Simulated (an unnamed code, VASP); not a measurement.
# Er: VASP beside the unnamed code

One calculation is typed for both programs; each brings its own data sets and cutoff. How far apart do they land? The cell is taken from a series of VASP runs on this material, whose earlier steps may have relaxed, scaled or displaced it; both programs get it as it stands.

Program: the unnamed code. Level of theory: plane waves, with VASP 6.6.1 beside it; single point at PBE with D3(BJ), DFT+U. Results are calculated unless marked as measured.

In doubt: a part-filled 4f shell, where there is one, can sit in one of many states, so energies may not be the lowest and differences between runs may mislead; derivatives with an open 4f shell can jump between states, which bears on forces and vibrations.

## 1. The starting structure

Symmetry: P6_3/mmc, No. 194, hexagonal system. The conventional cell has a = 3.559 Å, b = 3.559 Å, c = 5.587 Å, α = 90.00°, β = 90.00°, γ = 120.00°. Er has 12 Er at 3.47 to 3.56 Å nearest.

As a file:

```cif
data_structure
_symmetry_space_group_name_H-M 'P 1'
_symmetry_Int_Tables_number 1
_cell_length_a 3.5588
_cell_length_b 3.5588
_cell_length_c 5.5874
_cell_angle_alpha 90.000
_cell_angle_beta 90.000
_cell_angle_gamma 120.000
_cell_volume 61.28
loop_
_atom_site_label
_atom_site_type_symbol
_atom_site_fract_x
_atom_site_fract_y
_atom_site_fract_z
_atom_site_occupancy
Er1 Er 0.33333 0.66667 0.25000 1
Er2 Er 0.66667 0.33333 0.75000 1
```

## 2. VASP: single point, PBE with D3(BJ), DFT+U

A single point gives forces, pressure and levels at one fixed geometry, so differences don't come from the geometry; what else differs is listed under the comparison.

Lines of VASP's logs that name or quote its potential files are left out.

Contents of INCAR:

```
SYSTEM = Er
PREC = Accurate
ENCUT = 460
EDIFF = 1E-06
NELM = 150
ISMEAR = 1
SIGMA = 0.2
LREAL = .FALSE.
ALGO = Normal
GGA = PE
IVDW = 12
NBANDS = 29
ISPIN = 2
MAGMOM = 3 -3
LDAU = .TRUE.
LDAUTYPE = 2
LDAUL = 3
LDAUU = 6
LDAUJ = 0
LDAUPRINT = 1
LASPH = .TRUE.
LMAXMIX = 6
AMIX = 0.2
BMIX = 1E-04
AMIX_MAG = 0.8
BMIX_MAG = 1E-04
LORBIT = 11
LWAVE = .FALSE.
LCHARG = .FALSE.
KPAR = 4
ISIF = 2
```

Contents of POSCAR:

```
Er
1.0
    3.5588000000      0.0000000000      0.0000000000
   -1.7794000000      3.0820112070      0.0000000000
    0.0000000000      0.0000000000      5.5874000000
Er
2
Direct
    0.3333333333      0.6666666667      0.2500000000
    0.6666666667      0.3333333333      0.7500000000
```

Contents of KPOINTS:

```
Automatic mesh
0
Gamma
7 7 4
0 0 0
```

Potentials, in the order of the species: Er (PBE family, release 64).

Launch:

```sh
$ mpirun -np 4 vasp_std
```

Numbers of over 12 decimals in the logs are rounded to 6 here.

Output:

```text
[banner, memory and clock lines left out]
running    4 mpi-ranks, on    1 nodes
 distrk:  each k-point on    1 cores,    4 groups
 distr:  one band on    1 cores,    1 groups

 POSCAR found type information on POSCAR Er
 POSCAR found :  1 types and       2 ions
 LDA part: xc-table for (Slater+PW92), standard interpolation
 POSCAR, INCAR and KPOINTS ok, starting setup
 FFT: planning ... GRIDC
 FFT: planning ... GRID_SOFT
 FFT: planning ... GRID
 WAVECAR not read
 entering main loop
       N       E                     dE             d eps       ncg     rms          rms(c)
DAV:   1     0.405283034578E+03    0.40528E+03   -0.13183E+04  3795   0.843E+03
DAV:   2     0.106452895912E+03   -0.29883E+03   -0.27270E+03  4842   0.105E+03
DAV:   3     0.194985054303E+02   -0.86954E+02   -0.85339E+02  4302   0.280E+02
DAV:   4     0.582001576720E+01   -0.13678E+02   -0.13408E+02  4936   0.113E+02
DAV:   5     0.201338158799E+01   -0.38066E+01   -0.37676E+01  5249   0.595E+01    0.880E+01
DAV:   6    -0.468308545313E+01   -0.66965E+01   -0.48766E+01  4144   0.121E+02    0.841E+01
DAV:   7    -0.563067690844E+00    0.41200E+01   -0.68522E+01  3232   0.264E+02    0.403E+01
DAV:   8    -0.103411838075E+01   -0.47105E+00   -0.15148E+01  4670   0.700E+01    0.161E+01
DAV:   9    -0.561251017362E+01   -0.45784E+01   -0.20890E+01  5384   0.535E+01    0.369E+01
DAV:  10    -0.622481390421E+01   -0.61230E+00   -0.12085E+00  5536   0.138E+01    0.337E+01
DAV:  11    -0.635672280325E+01   -0.13191E+00   -0.25698E-01  5120   0.141E+01    0.338E+01
DAV:  12    -0.704956559829E+01   -0.69284E+00   -0.11173E-01  4872   0.102E+01    0.327E+01
DAV:  13    -0.901070097861E+01   -0.19611E+01   -0.20530E-01  4304   0.202E+01    0.276E+01
DAV:  14    -0.994780885724E+01   -0.93711E+00   -0.43427E-01  4448   0.289E+01    0.206E+01
[...]
DAV:  65    -0.814683200892E+01    0.18057E-04   -0.24615E-05  4432   0.107E-01    0.385E+00
DAV:  66    -0.814671663580E+01    0.11537E-03   -0.33421E-04  3451   0.354E-01    0.185E+00
DAV:  67    -0.814671782629E+01   -0.11905E-05   -0.15274E-04  5528   0.160E-01    0.643E-01
DAV:  68    -0.814672249347E+01   -0.46672E-05   -0.13451E-05  4206   0.464E-02    0.608E-01
DAV:  69    -0.814673125938E+01   -0.87659E-05   -0.91856E-06  4410   0.442E-02    0.847E-01
DAV:  70    -0.814673557250E+01   -0.43131E-05   -0.33661E-06  2828   0.433E-02    0.755E-01
DAV:  71    -0.814673074125E+01    0.48312E-05   -0.37578E-06  2748   0.443E-02    0.584E-01
DAV:  72    -0.814673029863E+01    0.44262E-06   -0.45524E-07  1697   0.143E-02
   1 F= -.88073759E+01 E0= -.88073385E+01  d E =-.112081E-03  mag=     0.0000
```

From OUTCAR (step 2):

```text
ion  position               nearest neighbor table
   1  0.333  0.667  0.250-   2 3.47   2 3.47   2 3.47   2 3.47   2 3.47   2 3.47
   2  0.667  0.333  0.750-   1 3.47   1 3.47   1 3.47   1 3.47   1 3.47   1 3.47

  LATTYP: Found a hexagonal cell.
 ALAT       =     3.5588000000
 C/A-ratio  =     1.5700236035

 Subroutine GETGRP returns: Found 24 space group operations
 (whereof 12 operations were pure point group operations)

The static configuration has the point symmetry D_3d.
 The point group associated with its full space group is D_6h.

 Found     24 irreducible k-points:

   k-points           NKPTS =     24   k-points in BZ     NKDIM =     24   number of bands    NBANDS=     29

   dimension x,y,z NGX =    28 NGY =   28 NGZ =   40
   dimension x,y,z NGXF=    56 NGYF=   56 NGZF=   80

   ENCUT  =  460.0 eV  33.81 Ry    5.81 a.u.   6.22  6.22  9.77*2*pi/ulx,y,z

   NELECT =      44.0000    total number of electrons

 k-points in reciprocal lattice and weights: Automatic mesh
   0.00000000  0.00000000  0.00000000       0.005
   0.14285714  0.00000000  0.00000000       0.031
   0.28571429 -0.00000000  0.00000000       0.031
   0.42857143 -0.00000000  0.00000000       0.031
   0.14285714  0.14285714  0.00000000       0.031
   0.28571429  0.14285714  0.00000000       0.061
   0.42857143  0.14285714  0.00000000       0.031
   0.28571429  0.28571429  0.00000000       0.031
   0.00000000  0.00000000  0.25000000       0.010
[...]
0.42857143  0.14285714  0.50000000       0.031
   0.28571429  0.28571429  0.50000000       0.031

atom =   1  type =  1  l = 3

 onsite density matrix

spin component  1

  0.9943 -0.0000  0.0000  0.0000  0.0000  0.0000  0.0000
 -0.0000  0.9942  0.0000  0.0000  0.0000 -0.0000 -0.0000
  0.0000  0.0000  0.9948  0.0000 -0.0000 -0.0000  0.0000
  0.0000  0.0000  0.0000  0.9944  0.0000  0.0000 -0.0000
  0.0000  0.0000 -0.0000  0.0000  0.9948  0.0000  0.0000
  0.0000 -0.0000 -0.0000  0.0000  0.0000  0.9942 -0.0000
  0.0000 -0.0000  0.0000 -0.0000  0.0000 -0.0000  0.9943

spin component  2

  0.9926 -0.0000  0.0000 -0.0000  0.0000 -0.0000 -0.0000
 -0.0000  0.9923  0.0000  0.0000  0.0000 -0.0000  0.0000
  0.0000  0.0000  0.0029  0.0000  0.0000 -0.0000 -0.0000
 -0.0000  0.0000  0.0000  0.9933  0.0000  0.0000  0.0000
  0.0000  0.0000  0.0000  0.0000  0.0029  0.0000  0.0000
 -0.0000 -0.0000 -0.0000  0.0000  0.0000  0.9923  0.0000
 -0.0000  0.0000 -0.0000  0.0000  0.0000  0.0000  0.0009

 occupancies and eigenvectors

  o =  0.0009  v =  0.0000  0.0000  0.0000  0.0000  0.0000  0.0000  0.0000 -0.0000  0.0000 -0.0000 -0.0000  0.0000  0.0000 -1.0000      0.0000  0.0000  0.0000  0.0000  0.0000  0.0000  0.0000  0.0000  0.0000  0.0000  0.0000  0.0000  0.0000  0.0000
  o =  0.0029  v =  0.0000  0.0000  0.0000  0.0000  0.0000  0.0000  0.0000 -0.0000  0.0000  0.0004  0.0000 -1.0000 -0.0000 -0.0000      0.0000  0.0000  0.0000  0.0000  0.0000  0.0000  0.0000  0.0000  0.0000  0.0000  0.0000  0.0000  0.0000  0.0000
  o =  0.0029  v =  0.0000  0.0000  0.0000  0.0000  0.0000  0.0000  0.0000  0.0000  0.0000 -1.0000  0.0000 -0.0004 -0.0000 -0.0000      0.0000  0.0000  0.0000  0.0000  0.0000  0.0000  0.0000  0.0000  0.0000  0.0000  0.0000  0.0000  0.0000  0.0000
  o =  0.9923  v =  0.0000  0.0000  0.0000  0.0000  0.0000  0.0000  0.0000  0.0000  0.9984 -0.0000  0.0000  0.0000 -0.0563  0.0000      0.0000  0.0000  0.0000  0.0000  0.0000  0.0000  0.0000  0.0000  0.0000  0.0000  0.0000  0.0000  0.0000  0.0000
  o =  0.9923  v =  0.0000  0.0000  0.0000  0.0000  0.0000  0.0000  0.0000  0.0000  0.0563  0.0000 -0.0000 -0.0000  0.9984  0.0000      0.0000  0.0000  0.0000  0.0000  0.0000  0.0000  0.0000  0.0000  0.0000  0.0000  0.0000  0.0000  0.0000  0.0000
  o =  0.9926  v =  0.0000  0.0000  0.0000  0.0000  0.0000  0.0000  0.0000  1.0000 -0.0000  0.0000 -0.0000  0.0000 -0.0000 -0.0000      0.0000  0.0000  0.0000  0.0000  0.0000  0.0000  0.0000  0.0000  0.0000  0.0000  0.0000  0.0000  0.0000  0.0000
  o =  0.9933  v =  0.0000  0.0000  0.0000  0.0000  0.0000  0.0000  0.0000 -0.0000 -0.0000 -0.0000 -1.0000 -0.0000 -0.0000  0.0000      0.0000  0.0000  0.0000  0.0000  0.0000  0.0000  0.0000  0.0000  0.0000  0.0000  0.0000  0.0000  0.0000  0.0000
[...]
o =  0.9926  v =  1.0000 -0.0000  0.0000  0.0000  0.0000 -0.0000 -0.0000  0.0000  0.0000  0.0000  0.0000  0.0000  0.0000  0.0000      0.0000  0.0000  0.0000  0.0000  0.0000  0.0000  0.0000  0.0000  0.0000  0.0000  0.0000  0.0000  0.0000  0.0000
  o =  0.9933  v =  0.0000  0.0000  0.0000 -1.0000 -0.0000 -0.0000  0.0000  0.0000  0.0000  0.0000  0.0000  0.0000  0.0000  0.0000      0.0000  0.0000  0.0000  0.0000  0.0000  0.0000  0.0000  0.0000  0.0000  0.0000  0.0000  0.0000  0.0000  0.0000
  o =  0.9942  v =  0.0000  0.0000  0.0000  0.0000  0.0000  0.0000  0.0000  0.0000 -0.0290  0.0000 -0.0000  0.0000  0.9996 -0.0000      0.0000  0.0000  0.0000  0.0000  0.0000  0.0000  0.0000  0.0000  0.0000  0.0000  0.0000  0.0000  0.0000  0.0000
  o =  0.9942  v =  0.0000  0.0000  0.0000  0.0000  0.0000  0.0000  0.0000  0.0000  0.9996 -0.0000 -0.0000 -0.0000  0.0290 -0.0000      0.0000  0.0000  0.0000  0.0000  0.0000  0.0000  0.0000  0.0000  0.0000  0.0000  0.0000  0.0000  0.0000  0.0000
  o =  0.9943  v =  0.0000  0.0000  0.0000  0.0000  0.0000  0.0000  0.0000  1.0000 -0.0000 -0.0000  0.0000 -0.0000 -0.0000 -0.0000      0.0000  0.0000  0.0000  0.0000  0.0000  0.0000  0.0000  0.0000  0.0000  0.0000  0.0000  0.0000  0.0000  0.0000
  o =  0.9943  v =  0.0000  0.0000  0.0000  0.0000  0.0000  0.0000  0.0000 -0.0000 -0.0000  0.0000  0.0000  0.0000 -0.0000 -1.0000      0.0000  0.0000  0.0000  0.0000  0.0000  0.0000  0.0000  0.0000  0.0000  0.0000  0.0000  0.0000  0.0000  0.0000
  o =  0.9944  v =  0.0000  0.0000  0.0000  0.0000  0.0000  0.0000  0.0000  0.0000 -0.0000 -0.0000 -1.0000  0.0000 -0.0000 -0.0000      0.0000  0.0000  0.0000  0.0000  0.0000  0.0000  0.0000  0.0000  0.0000  0.0000  0.0000  0.0000  0.0000  0.0000
  o =  0.9948  v =  0.0000  0.0000  0.0000  0.0000  0.0000  0.0000  0.0000 -0.0000 -0.0000 -0.0000 -0.0000 -1.0000  0.0000 -0.0000      0.0000  0.0000  0.0000  0.0000  0.0000  0.0000  0.0000  0.0000  0.0000  0.0000  0.0000  0.0000  0.0000  0.0000
  o =  0.9948  v =  0.0000  0.0000  0.0000  0.0000  0.0000  0.0000  0.0000  0.0000  0.0000  1.0000 -0.0000 -0.0000 -0.0000 -0.0000      0.0000  0.0000  0.0000  0.0000  0.0000  0.0000  0.0000  0.0000  0.0000  0.0000  0.0000  0.0000  0.0000  0.0000

 average (electrostatic) potential at core
       1 -40.6564       2 -40.6564

 E-fermi :   2.6360

 spin component 1
 k-point     1 :       0.0000    0.0000    0.0000
  band No.  band energies     occupation
    ...
     17      -3.7055      1.00000
     18      -3.5355      1.00000
     19      -3.5355      1.00000
     20      -2.8269      1.00000
     21       0.3782      1.00000
     22       3.2038     -0.00022
     23       3.2038     -0.00022
     24       3.5935     -0.00000
     25       3.7444     -0.00000
     26       4.6422     -0.00000
    ...

 k-point     2 :       0.1429    0.0000    0.0000
  band No.  band energies     occupation
    ...
     17      -3.6932      1.00000
     18      -3.5367      1.00000
     19      -3.5296      1.00000
     20      -2.3509      1.00000
     21       0.8335      1.00000
     22       3.1659     -0.00058
     23       3.1740     -0.00047
     24       3.2102     -0.00019
     25       3.6912     -0.00000
     26       3.7933     -0.00000
    ...

 k-point     3 :       0.2857   -0.0000    0.0000
  band No.  band energies     occupation
    ...
     18      -3.5392      1.00000
     19      -3.5161      1.00000
     20      -1.1112      1.00000
     21       1.6258      1.00000
     22       2.3582      1.03218
     23       2.8871     -0.03532
     24       3.1736     -0.00048
     25       3.2159     -0.00016
     26       3.6301     -0.00000
     27       4.3115     -0.00000
    ...

 k-point     4 :       0.4286   -0.0000    0.0000
  band No.  band energies     occupation
    ...
     19      -3.5050      1.00000
     20       0.2639      1.00000
     21       1.4227      1.00000
     22       1.8128      1.00000
     23       2.5664      0.77548
     24       3.1641     -0.00060
     25       3.2164     -0.00016
     26       3.6035     -0.00000
     27       4.2602     -0.00000
     28       4.3729     -0.00000
    ...

 k-point     5 :       0.1429    0.1429    0.0000
  band No.  band energies     occupation
    ...
     18      -3.5375      1.00000
     19      -3.5210      1.00000
     20      -1.4798      1.00000
     21       1.5689      1.00000
     22       2.6010      0.64545
     23       2.9431     -0.02603
     24       3.1989     -0.00025
     25       3.2186     -0.00015
     26       3.6401     -0.00000
     27       4.3706     -0.00000
    ...

 k-point     6 :       0.2857    0.1429    0.0000
  band No.  band energies     occupation
    ...
     19      -3.5116      1.00000
     20      -0.0698      1.00000
     21       1.9277      1.00000
     22       2.0261      1.00007
     23       2.5225      0.90490
     24       3.1372     -0.00113
     25       3.2062     -0.00021
     26       3.5928     -0.00000
     27       4.0553     -0.00000
     28       4.4738     -0.00000
    ...

 Edisp (eV)   -0.66065

  Total      -0.60248    -0.60248    -0.82568    -0.00000     0.00000     0.00000
  in kB     -15.75081   -15.75081   -21.58610    -0.00000     0.00000     0.00000
  external pressure =      -17.70 kB  Pullay stress =        0.00 kB

  energy-cutoff  :      460.00
  volume of cell :       61.28
      direct lattice vectors                 reciprocal lattice vectors
     3.558800000  0.000000000  0.000000000     0.280993593  0.162231727  0.000000000
    -1.779400000  3.082011207  0.000000000     0.000000000  0.324463454  0.000000000
     0.000000000  0.000000000  5.587400000     0.000000000  0.000000000  0.178974120

 POSITION                                       TOTAL-FORCE (eV/Angst)
 -----------------------------------------------------------------------------------
     -0.00000      2.05467      1.39685        -0.000000      0.000000      0.000000
      1.77940      1.02734      4.19055         0.000000     -0.000000      0.000000
 -----------------------------------------------------------------------------------
    total drift:                                0.000000     -0.000000      0.000000

  FREE ENERGIE OF THE ION-ELECTRON SYSTEM (eV)
  ---------------------------------------------------
  free  energy   TOTEN  =        -8.8073758730 eV

  energy  without entropy=       -8.8072637920  energy(sigma->0) =       -8.80733851

 total charge
# of ion       s       p       d       f       tot
--------------------------------------------------
    1        2.148   5.749   0.582  10.932  19.411
    2        2.148   5.749   0.582  10.932  19.411
--------------------------------------------------
tot          4.296  11.498   1.163  21.864  38.821

 magnetization (x)
# of ion       s       p       d       f       tot
--------------------------------------------------
    1        0.008  -0.016   0.082   2.982   3.055
    2       -0.008   0.016  -0.082  -2.982  -3.055
--------------------------------------------------
tot          0.000   0.000   0.000  -0.000  -0.000

[... 1 further part left out ...]
```

The magnetic state follows from one typed start and may not be the lowest. DFT+U on an f shell has many metastable occupations, and no search among them was made.

## A fault in the set-up: the electronic cycle stopped too early

The electronic cycle of VASP's single point in step 2 ended like this:

```text
DAV:  70    -0.814673557250E+01   -0.43131E-05   -0.33661E-06  2828   0.433E-02    0.755E-01
DAV:  71    -0.814673074125E+01    0.48312E-05   -0.37578E-06  2748   0.443E-02    0.584E-01
DAV:  72    -0.814673029863E+01    0.44262E-06   -0.45524E-07  1697   0.143E-02
```

It met EDIFF = 1e-06 eV while the density's residual, rms(c) in the last column, was still 0.058. EDIFF only tests the change in energy from one step to the next, and that can pause while the density is still moving.

The rerun has a tighter EDIFF. Changes to INCAR:

```diff
-EDIFF = 1E-06
+EDIFF = 1E-09
-NELM = 150
+NELM = 300
```

Started by `mpirun -np 4 vasp_std`, it ends with:

```text
DAV:  82    -0.814671501316E+01    0.20573E-08   -0.15466E-10  1732   0.242E-04    0.449E-05
DAV:  83    -0.814671501200E+01    0.11569E-08   -0.12821E-10  1717   0.207E-04    0.107E-04
DAV:  84    -0.814671501125E+01    0.75124E-09   -0.11048E-10  1692   0.195E-04
   1 F= -.88073606E+01 E0= -.88074275E+01  d E =0.200762E-03  mag=     0.0000
```

Before and after:

| run | EDIFF (eV) | last rms(c) | energy (eV) | pressure (GPa) | largest atomic moment (μB) |
| --- | --- | --- | --- | --- | --- |
| first run | 1e-06 | 5.8e-02 | -8.8073 | -1.77 | 3.055 |
| the same again | 1e-06 | 3.3e-02 | -8.8074 | -0.91 | 3.056 |
| test | 1e-08 | 1.6e-03 | -8.8074 | -1.16 | 3.056 |
| rerun | 1e-09 | 1.1e-05 | -8.8074 | -1.16 | 3.056 |

The last step of the series changes these results by at most 0.0001 eV, 0.01 GPa and 0.001 μB, which is about how well the rerun is converged in this setting. The first run was on 4 MPI ranks of Intel Xeon 6975P-C (Granite Rapids), shared host. The new runs used another build of VASP 6.6.1, on 4 MPI ranks of AMD EPYC (Zen 4) in a virtual machine, shared host.

The pressure goes from -1.77 to -1.16 GPa. These values supersede the first ones. Other numbers and conclusions above still rest on the first settings, and may be off too.

(Continued in part 2 of 2.)

[Lines on the potential files, build, host, timing and source positions are cut from VASP's logs without a mark.]

[Logs are printed without paths, hosts, clocks, repeated set-up lines and the standing remarks that a program may print on its own settings, such as how far it seeks lower states.]

[Hosts, paths, dates, database ids (printed as entryN), source tags and the programs' standing remarks are cut or masked in the printed files.]
